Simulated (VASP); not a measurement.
# MgCd3O2 (P-3m1) in VASP: a series of runs, part 2 of 2

VASP 6.6.1. Earlier steps stand in the parts before.

**3. Relaxation of shape and atoms at fixed volume, PBE (volume scaled by 0.94)**

Input file INCAR:

```
SYSTEM = MgCd3O2
ALGO = Normal ; EDIFF = 1E-7
EDIFFG = -0.01 ; ENCUT = 600
GGA = PE ; GGA_COMPAT = .False.
IBRION = 2 ; ISIF = 4
ISMEAR = 0 ; LASPH = .True.
LCHARG = .False. ; LREAL = .False.
LWAVE = .False. ; NELM = 120
NELMIN = 4 ; NSW = 50
PREC = Accurate ; SIGMA = 0.1
```

Input file KPOINTS:

```
k-points
0
Gamma
  12 12 4
  0 0 0
```

Input file POSCAR:

```
MgCd3O2
1.0
    3.1533926962      0.0000000000      0.0000000000
   -1.5766963481      2.7309181830      0.0000000000
    0.0000000000      0.0000000000      9.9102802902
Mg Cd O
1 3 2
Direct
    0.0000000000      0.0000000000      0.0000000000
    0.6666666667      0.3333333333      0.2649169796
    0.3333333333      0.6666666667      0.7350830204
    0.0000000000      0.0000000000      0.5000000000
    0.3333333333      0.6666666667      0.1129687304
    0.6666666667      0.3333333333      0.8870312696
```

Potentials or basis: VASP PAW PBE potentials, release 64 (Mg, Cd, O).

The run is started by

```console
cat potpaw_PBE.64/Mg/POTCAR potpaw_PBE.64/Cd/POTCAR potpaw_PBE.64/O/POTCAR > POTCAR
mpirun -np 1 vasp_std > vasp.out
```

OUTCAR:

```text
SYSTEM = MgCd3O2
   EDIFF = 1E-7
   EDIFFG = -0.01
   ENCUT = 600
   GGA = PE
   IBRION = 2
   ISIF = 4
   ISMEAR = 0
   LASPH = .True.
   LREAL = .False.
   NELM = 120
   NELMIN = 4
   NSW = 50
   PREC = Accurate

 ion  position               nearest neighbor table
   1  0.000  0.000  0.000-   5 2.14   6 2.14   5 2.14   6 2.14   6 2.14   5 2.14   2 3.19   3 3.19
                             3 3.19   2 3.19   3 3.19   2 3.19
   2  0.667  0.333  0.265-   5 2.36   5 2.36   5 2.36   4 2.96   4 2.96   4 2.96   1 3.19   1 3.19
                             1 3.19
   3  0.333  0.667  0.735-   6 2.36   6 2.36   6 2.36   4 2.96   4 2.96   4 2.96   1 3.19   1 3.19
                             1 3.19
   4  0.000  0.000  0.500-   2 2.96   3 2.96   3 2.96   2 2.96   2 2.96   3 2.96
   5  0.333  0.667  0.113-   1 2.14   1 2.14   1 2.14   2 2.36   2 2.36   2 2.36
   6  0.667  0.333  0.887-   1 2.14   1 2.14   1 2.14   3 2.36   3 2.36   3 2.36

  LATTYP: Found a hexagonal cell.
 ALAT       =     3.1533926962
 C/A-ratio  =     3.1427358547

  Lattice vectors:

 A1 = (   3.1533926962,   0.0000000000,   0.0000000000)
 A2 = (  -1.5766963481,   2.7309181830,   0.0000000000)
 A3 = (   0.0000000000,   0.0000000000,   9.9102802902)

Analysis of symmetry for initial positions (statically):
=====================================================================
 Subroutine PRICEL returns:
 Original cell was already a primitive cell.

 Routine SETGRP: Setting up the symmetry group for a
 hexagonal supercell.

 Subroutine GETGRP returns: Found 12 space group operations
 (whereof 12 operations were pure point group operations)
 out of a pool of 24 trial point group operations.

The static configuration has the point symmetry D_3d.

Analysis of symmetry for dynamics (positions and initial velocities):
=====================================================================
 Subroutine PRICEL returns:
 Original cell was already a primitive cell.

 Routine SETGRP: Setting up the symmetry group for a
 hexagonal supercell.

 Subroutine GETGRP returns: Found 12 space group operations
 (whereof 12 operations were pure point group operations)
 out of a pool of 24 trial point group operations.

The dynamic configuration has the point symmetry D_3d.

 Subroutine INISYM returns: Found 12 space group operations
 (whereof 12 operations are pure point group operations),
 and found     1 'primitive' translations

----------------------------------------------------------------------------------------

                                     Primitive cell

  volume of cell :      85.3439

  direct lattice vectors                    reciprocal lattice vectors
     3.153392696  0.000000000  0.000000000     0.317118766  0.183088605  0.000000000
    -1.576696348  2.730918183  0.000000000     0.000000000  0.366177210  0.000000000
     0.000000000  0.000000000  9.910280290     0.000000000  0.000000000  0.100905320

  length of vectors
     3.153392696  3.153392696  9.910280290     0.366177210  0.366177210  0.100905320

  position of ions in fractional coordinates (direct lattice)
     0.000000000  0.000000000  0.000000000
     0.666666667  0.333333333  0.264916980
     0.333333333  0.666666667  0.735083020
     0.000000000  0.000000000  0.500000000
     0.333333333  0.666666667  0.112968730
     0.666666667  0.333333333  0.887031270

  ion indices of the primitive-cell ions
   primitive index   ion index
                 1           1
                 2           2
[... 60 lines left out ...]
   total plane-waves  NPLWV =  62720
   dimension x,y,z NGX =    28 NGY =   28 NGZ =   80
   dimension x,y,z NGXF=    56 NGYF=   56 NGZF=  160
   ions per type =               1   3   2
   NGX,Y,Z   is equivalent  to a cutoff of  14.76, 14.76, 13.42 a.u.
   NGXF,Y,Z  is equivalent  to a cutoff of  29.52, 29.52, 26.84 a.u.
 SYSTEM =  MgCd3O2
   PREC   = accura    normal or accurate (medium, high low for compatibility)
   ISTART =      0    job   : 0-new  1-cont  2-samecut
   ICHARG =      2    charge: 1-file 2-atom 10-const
   ISPIN  =      1    spin polarized calculation?
   LNONCOLLINEAR =      F non collinear calculations
   LSORBIT =      F    spin-orbit coupling
   LASPH  =      T    aspherical Exc in radial PAW
   ENCUT  =  600.0 eV  44.10 Ry    6.64 a.u.   6.30  6.30 19.79*2*pi/ulx,y,z
   NELM   =    120;   NELMIN=  4; NELMDL= -5     # of ELM steps
   EDIFF  = 0.1E-06   stopping-criterion for ELM
   LREAL  =      F    real-space projection
   EDIFFG = -.1E-01   stopping-criterion for IOM
   NSW    =     50    number of steps for IOM
   IBRION =      2    ionic relax: 0-MD 1-quasi-New 2-CG
   NFREE  =      1    steps in history (QN), initial steepest desc. (CG)
   ISIF   =      4    stress and relaxation
   ISYM   =      2    0-nonsym 1-usesym 2-fastsym
   POTIM  = 0.5000    time-step for ionic-motion
   TEBEG  =    0.0;   TEEND  =   0.0 temperature during run
   PSTRESS=    0.0 pullay stress
   NELECT =      50.0000    total number of electrons
   NUPDOWN=      -1.0000    fix difference up-down
   EMIN   =  10.00;   EMAX   =-10.00  energy-range for DOS
   EFERMI =   0.00;   METHOD = LEGACY
   ISMEAR =     0;   SIGMA  =   0.10  broadening in eV -4-tet -1-fermi 0-gaus
   EFERMI_NEDOS =   21; number of points for ismear=-14 and -15
   IALGO  =     38    algorithm
   IMIX   =      4    mixing-type and parameters
     AMIX     =   0.40;   BMIX     =  1.00
     AMIX_MAG =   1.60;   BMIX_MAG =  1.00
  volume/ion in A,a.u.               =      14.22        95.99
  Fermi-wavevector in a.u.,A,eV,Ry     =   1.369853  2.588647 25.531292  1.876497
  Thomas-Fermi vector in A             =   2.495691
   LORBIT       =      0    0 simple, 1 ext, 2 COOP (PROOUT), +10 PAW based schemes
   GGA     = PE    functional components
   LHFCALC =     F    Hartree Fock is set to
   AEXX    =    0.0000 exact exchange contribution
   IVDW    =     0    specifies the selected vdW correction
   LEPSILON=     F    determine dielectric tensor
   LRPA    =     F    only Hartree local field effects (RPA)
 conjugate gradient relaxation of ions
 non-spin polarized calculation
 Gauss-broadening in eV      SIGMA  =   0.10
  energy-cutoff  :      600.00
  volume of cell :       85.34
 maximum number of plane-waves:      2878
 NGX is ok and might be reduce to    28
   NGX = 13   NGY = 13   NGZ = 39

--------------------------------------- Ionic step        1  -------------------------------------------

 number of electron      49.9999998 magnetization

 Free energy of the ion-electron system (eV)
  ---------------------------------------------------
  ext. energy  EPLUGINS =         0.00000000
  ---------------------------------------------------
  free energy    TOTEN  =       -20.50660878 eV

  energy without entropy =      -20.50129587  energy(sigma->0) =      -20.50395233

------------------------ aborting loop because EDIFF is reached ----------------------------------------

  FORCE on cell =-STRESS in cart. coord.  units (eV):
  Direction    XX          YY          ZZ          XY          YZ          ZX
  --------------------------------------------------------------------------------------
  -------------------------------------------------------------------------------------
  Total        3.4560334      3.4560334      3.8407653      0.0000000      0.0000000      0.0000000
  in kB       64.8807444     64.8807444     72.1033872      0.0000000      0.0000000      0.0000000
  external PRESSURE =      67.2882920 kB  Pullay stress =       0.0000000 kB
[... 147 lines left out ...]
--------------------------------------- Ionic step        5  -------------------------------------------

 number of electron      49.9999998 magnetization

 Free energy of the ion-electron system (eV)
  ---------------------------------------------------
  ext. energy  EPLUGINS =         0.00000000
  ---------------------------------------------------
  free energy    TOTEN  =       -20.51016598 eV

  energy without entropy =      -20.50458125  energy(sigma->0) =      -20.50737362

 E-fermi :   3.9228     XC(G=0): -11.4083

 val. band max:        3.9073241311   @ k =   0.3333   0.2500   0.2500
 cond. band min:       4.0179926366   @ k =  -0.0833   0.5000   0.2500
 fundamental gap:      0.1106685055
 Fermi energy:         3.9227562204

 k-point     1 :       0.0000    0.0000    0.0000
  band No.  band energies     occupation
      1     -14.9926      2.00000
      2     -14.2534      2.00000
      3      -5.8856      2.00000
      4      -5.4154      2.00000
      5      -5.4154      2.00000
      6      -5.3883      2.00000
[... 781 lines left out ...]
     29      11.5074      0.00000
     30      12.8033      0.00000

 [... further k-points ...]

------------------------ aborting loop because EDIFF is reached ----------------------------------------

  FORCE on cell =-STRESS in cart. coord.  units (eV):
  Direction    XX          YY          ZZ          XY          YZ          ZX
  --------------------------------------------------------------------------------------
  -------------------------------------------------------------------------------------
  Total        3.4332253      3.4332253      3.4499441      0.0000000      0.0000000      0.0000000
  in kB       64.4525644     64.4525644     64.7664298      0.0000000      0.0000000      0.0000000
  external PRESSURE =      64.5571862 kB  Pullay stress =       0.0000000 kB
[... 21 lines left out ...]
  FREE ENERGIE OF THE ION-ELECTRON SYSTEM (eV)
  ---------------------------------------------------
  free  energy   TOTEN  =       -20.5101659821 eV

  energy  without entropy=      -20.5045812485  energy(sigma->0) =      -20.50737362

 reached required accuracy - stopping structural energy minimisation
```

It took 12 min on 1 thread of Intel Xeon 6975P-C, shared host; peak memory 0.38 GiB.

What came out:

```
Free energy                  : -20.5102 eV
Energy gained by relaxing    : 0.6 meV/atom
Ionic steps                  : 5
Pressure after relaxing      : 6.5 GPa
Largest force after relaxing : 0.007 eV/Å
Band gap on the k mesh       : zero (band 25 reaches 3.91 eV, above the bottom of band 26 at 3.45 eV)
```

Forces on the atoms (eV/Å):
```
Mg   0.000  0.000  0.000
Cd   0.000  0.000  0.004
Cd   0.000  0.000 -0.004
Cd   0.000  0.000  0.000
O    0.000  0.000  0.007
O    0.000  0.000 -0.007
```

Step by step:
```csv
step,energy change (eV),largest force (eV/Å),pressure (GPa),volume (Å³)
1,0.0000,0.1850,6.73,85.34
2,-0.0034,0.0149,6.49,85.34
3,-0.0034,0.0224,6.47,85.34
4,-0.0035,0.0115,6.46,85.34
5,-0.0036,0.0070,6.46,85.34
```

Final structure:
```cif
data_structure
_symmetry_space_group_name_H-M 'P 1'
_symmetry_Int_Tables_number 1
_cell_length_a 3.1486
_cell_length_b 3.1486
_cell_length_c 9.9405
_cell_angle_alpha 90.000
_cell_angle_beta 90.000
_cell_angle_gamma 120.000
_cell_volume 85.34
loop_
_atom_site_label
_atom_site_type_symbol
_atom_site_fract_x
_atom_site_fract_y
_atom_site_fract_z
_atom_site_occupancy
Mg1 Mg 0.00000 0.00000 0.00000 1
Cd1 Cd 0.66667 0.33333 0.26593 1
Cd2 Cd 0.33333 0.66667 0.73407 1
Cd3 Cd 0.00000 0.00000 0.50000 1
O1 O 0.33333 0.66667 0.11228 1
O2 O 0.66667 0.33333 0.88772 1
```

Levels at points of the mesh, in eV from the Fermi level:
```csv
k point,band 23,band 24,band 25,band 26,band 27,band 28
"(0.00, 0.00, 0.00)",-2.42,-2.20,-2.20,-0.47,3.01,5.07
"(0.50, 0.00, 0.00)",-2.65,-2.20,-1.29,0.16,1.57,4.06
"(0.00, 0.00, 0.50)",-2.64,-2.20,-2.20,0.93,1.71,5.65
"(0.50, 0.00, 0.50)",-2.66,-2.29,-1.59,0.63,1.53,3.99
```

Caveat: the cell differs from its parent crystal (volume scaled by 0.94).

**4. Single point, PBE**

This run uses another cell than the first one, of 15.26 Å³/atom, 1.108 times its volume.

Input file INCAR:

```
SYSTEM = MgCd3O2
  PREC = Accurate
  ENCUT = 600
  EDIFF = 1E-6
  ISMEAR = 0
  SIGMA = 0.2
  LREAL = .FALSE.
  LASPH = .TRUE.
  NELM = 120
  ALGO = Normal
  ISIF = 2
  LWAVE = .FALSE.
  LCHARG = .FALSE.
  GGA = PE
  NBANDS = 50
  GGA_COMPAT = .FALSE.
```

Input file KPOINTS:

```
regular mesh
0
G
  6 6 2
  0 0 0
```

Input file POSCAR:

```
MgCd3O2
1.0
    3.2221198364      0.0000000000      0.0000000000
   -1.6110599182      2.7904376324      0.0000000000
    0.0000000000      0.0000000000     10.1832495820
Mg Cd O
1 3 2
Direct
    0.0000000000      0.0000000000      0.0000000000
    0.6666666667      0.3333333333      0.2621291786
    0.3333333333      0.6666666667      0.7378708214
    0.0000000000      0.0000000000      0.5000000000
    0.3333333333      0.6666666667      0.1120669724
    0.6666666667      0.3333333333      0.8879330276
```

Potentials or basis: VASP PAW PBE potentials, release 64 (Mg_sv, Cd_sv_GW, O).

The run is started by

```console
cat potpaw_PBE.64/Mg_sv/POTCAR potpaw_PBE.64/Cd_sv_GW/POTCAR potpaw_PBE.64/O/POTCAR > POTCAR
mpirun -np 1 vasp_std > vasp.out
```

It took 3 min on 1 thread of Intel Xeon Platinum 8375C at 2.90GHz (Ice Lake), shared host; peak memory 0.28 GiB.

It converged, with:

```
Free energy            : -20.7328 eV
Pressure               : -1.1 GPa
Largest force          : 0.047 eV/Å
Band gap on the k mesh : zero (band 41 reaches 5.83 eV, above the bottom of band 42 at 5.09 eV)
```

Forces in eV/Å, atoms in the order of the input:
```
Mg   0.000  0.000  0.000
Cd   0.000  0.000  0.047
Cd   0.000  0.000 -0.047
Cd   0.000  0.000  0.000
O    0.000  0.000 -0.002
O    0.000  0.000  0.002
```

Stress tensor (GPa, compression positive):
```
-0.93  0.00  0.00
 0.00 -0.93  0.00
 0.00  0.00 -1.42
```

Levels at points of the mesh, in eV from the Fermi level:
```
           k point  band 39  band 40  band 41  band 42  band 43  band 44
(0.00, 0.00, 0.00)    -2.23    -2.14    -2.14    -0.72     2.76     4.56
(0.50, 0.00, 0.00)    -2.55    -1.97    -1.33     0.29     1.42     3.72
(0.00, 0.00, 0.50)    -2.53    -2.14    -2.14     0.70     1.46     5.24
(0.50, 0.00, 0.50)    -2.56    -2.06    -1.58     0.70     1.41     3.67
```

Caveat: the k points lie up to 0.38 Å⁻¹ apart; the cutoff is under 1.25 times the usual one of these potentials, so pressure, stress and relaxed cells hold a basis-set (Pulay) error.

**5. Overview**

| task | potentials or basis | cell | k mesh | smearing | second run | gap on the mesh (eV) | pressure (GPa) | largest force (eV/Å) |
| --- | --- | --- | --- | --- | --- | --- | --- | --- |
| relaxation of shape and atoms at fixed volume | VASP PAW PBE potentials, release 64 (Mg, Cd, O) | relaxed from a = 3.116, b = 3.116, c = 9.823 Å, angles 90.0, 90.0, 120.0°, 6 atoms | 12 × 12 × 4 | gaussian 0.1 eV | - | none | 10.5 | - |
| relaxation of shape and atoms at fixed volume | VASP PAW PBE potentials, release 64 (Mg, Cd, O) | relaxed from a = 3.153, b = 3.153, c = 9.910 Å, angles 90.0, 90.0, 120.0°, 6 atoms | 12 × 12 × 4 | gaussian 0.1 eV | - | none | 6.5 | 0.01 |
| single point | VASP PAW PBE potentials, release 64 (Mg_sv, Cd_sv_GW, O) | a = 3.222, b = 3.222, c = 10.183 Å, angles 90.0, 90.0, 120.0°, 6 atoms | 6 × 6 × 2 | gaussian 0.2 eV | valence_matched | none | -1.1 | 0.05 |

Alike in all rows: level PBE; no spin polarisation; cutoff (eV) 600.

Caveats: some runs use coarse meshes; the cutoff is under 1.25 times the usual one of these potentials, so pressure, stress and relaxed cells hold a basis-set (Pulay) error (some runs).

Total energies depend on the potentials used, so only differences within one code and one set of settings carry meaning.

The «fundamental gap» in VASP's log is the distance between the sampled levels on either side of the Fermi energy, which even a metal has on a finite mesh.

A closer look at the VASP input:

A setting needs another look in one of the VASP runs behind these results (MgCd3O2, PBE, 6×6×2 mesh, Mg_sv Cd_sv_GW). ENCUT = 600 eV leaves little margin over the default cutoff (ENMAX) of the Mg_sv potential. An incomplete basis shows most in the stress, where it acts as a false pressure (Pulay stress), and so also in a relaxed cell. The usual choice for stresses is about 1.3 times the largest ENMAX.

The run was repeated with this line in the INCAR, and nothing else changed:

```
ENCUT = 650
```

|  | first run | second run |
| --- | --- | --- |
| pressure (GPa) | -1.09 | -0.69 |
| largest force on an atom (eV/Å) | 0.047 | 0.048 |

With the change the pressure rises by 0.40 GPa. As far as this setting goes, the second run's values are the better ones. The other settings and the input cell are as before, and weren't tested.

Both runs used VASP 6.6.1, the later one in a build with local bug fixes that don't change this comparison. The second took 74 s on one core of an Intel Xeon 6975P-C, on a shared host.
